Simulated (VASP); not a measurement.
Se:

```
Se
1.0
     6.52770    0.00000    0.00000
     0.00000    6.52770    0.00000
     0.00000    0.00000    2.39360
Se
6
Direct
  0.17680 0.32320 0.00000
  0.32320 0.82320 0.00000
  0.82320 0.67680 0.00000
  0.67680 0.17680 0.00000
  0.00000 0.00000 0.00000
  0.50000 0.50000 0.00000
```

The cell was generated, and may not be a known phase.

- Program: VASP 6.6.1
- Task: relaxation of cell and atoms
- Functional: PBE
- Potentials or basis: VASP PAW PBE potentials, release 64 (Se)
- Cutoff: 600 eV
- k mesh: 4 × 4 × 8
- Occupations: gaussian, width 0.1 eV
- Spin: no spin polarisation

At the start: pressure 53.9 GPa; volume 17.00 Å³/atom.

**Question.** Where does the relaxation end?

**Answer.** Over 10 steps the energy falls by 980.8 meV/atom and the volume is 25.21 Å³/atom (+48.3 %); space group P4/mbm (No. 127, to 0.1 Å) before and after.

Step by step:
```csv
step,energy change (eV),largest force (eV/Å),pressure (GPa),volume (Å³)
1,0.0000,1.1636,53.87,101.99
2,-3.2206,0.2550,-9.17,211.69
3,-5.7915,0.0913,-0.40,150.83
4,-5.7940,0.1031,0.04,149.72
5,-5.7935,0.1148,0.49,148.65
6,-5.8721,0.0151,0.77,150.10
7,-5.8820,0.0143,0.61,149.78
8,-5.8820,0.0163,0.61,149.76
9,-5.8848,0.0009,-0.11,151.54
10,-5.8849,0.0017,0.00,151.26
```

Final structure:
```
CELL_PARAMETERS angstrom
7.49011 0.00000 0.00000
0.00000 7.49011 0.00000
0.00000 0.00000 2.69621
ATOMIC_POSITIONS crystal
Se 0.17278 0.32722 0.00000
Se 0.32722 0.82722 0.00000
Se 0.82722 0.67278 0.00000
Se 0.67278 0.17278 0.00000
Se 0.00000 0.00000 0.00000
Se 0.50000 0.50000 0.00000
```

Caveat: the volume moved by over 15 % at a fixed basis, so the end points are rough; the highest band isn't always empty, so the run may have too few bands.

The PBE cell relaxation behind this (6 atoms in its input) needed 6.4 min of wall time on one MPI rank of AMD EPYC 9R45 (Zen 5). Launch command: `mpirun -np 1 vasp_std > vasp.out`. The host was shared with other jobs.

Refining the calculation:

There is a warning in the output of the VASP run above:

```
Your highest band is occupied at some k-points! Unless you are
performing a calculation for an insulator or semiconductor, without
unoccupied bands, you have included TOO FEW BANDS!! Please increase
the parameter NBANDS in file INCAR to ensure that the highest band
is unoccupied at all k-points. It is always recommended to include
a few unoccupied bands to accelerate the convergence of
molecular-dynamics runs (even for insulators or semiconductors),
since the presence of unoccupied bands improves wavefunction
prediction and helps to suppress 'band-crossings'.
```

With 22 bands the highest one wasn't always empty. A run without an empty band can't tell whether further states should be occupied, and if they should, its results are off.

The run was repeated with this line in the INCAR, and nothing else changed:

```
NBANDS = 31
```

The warning no longer appears.

|  | first run | second run |
| --- | --- | --- |
| relaxed volume per atom (Å³) | 25.21 | 25.21 |
| relaxed length of the first cell vector (Å) | 7.490 | 7.490 |
| relaxed length of the third cell vector (Å) | 2.696 | 2.696 |

Here the values hardly move, which could only be known by checking.

Both runs used VASP 6.6.1, the later one in a build with local bug fixes. The second took 6.3 min on one core of an Intel Xeon 6975P-C, on a shared host.
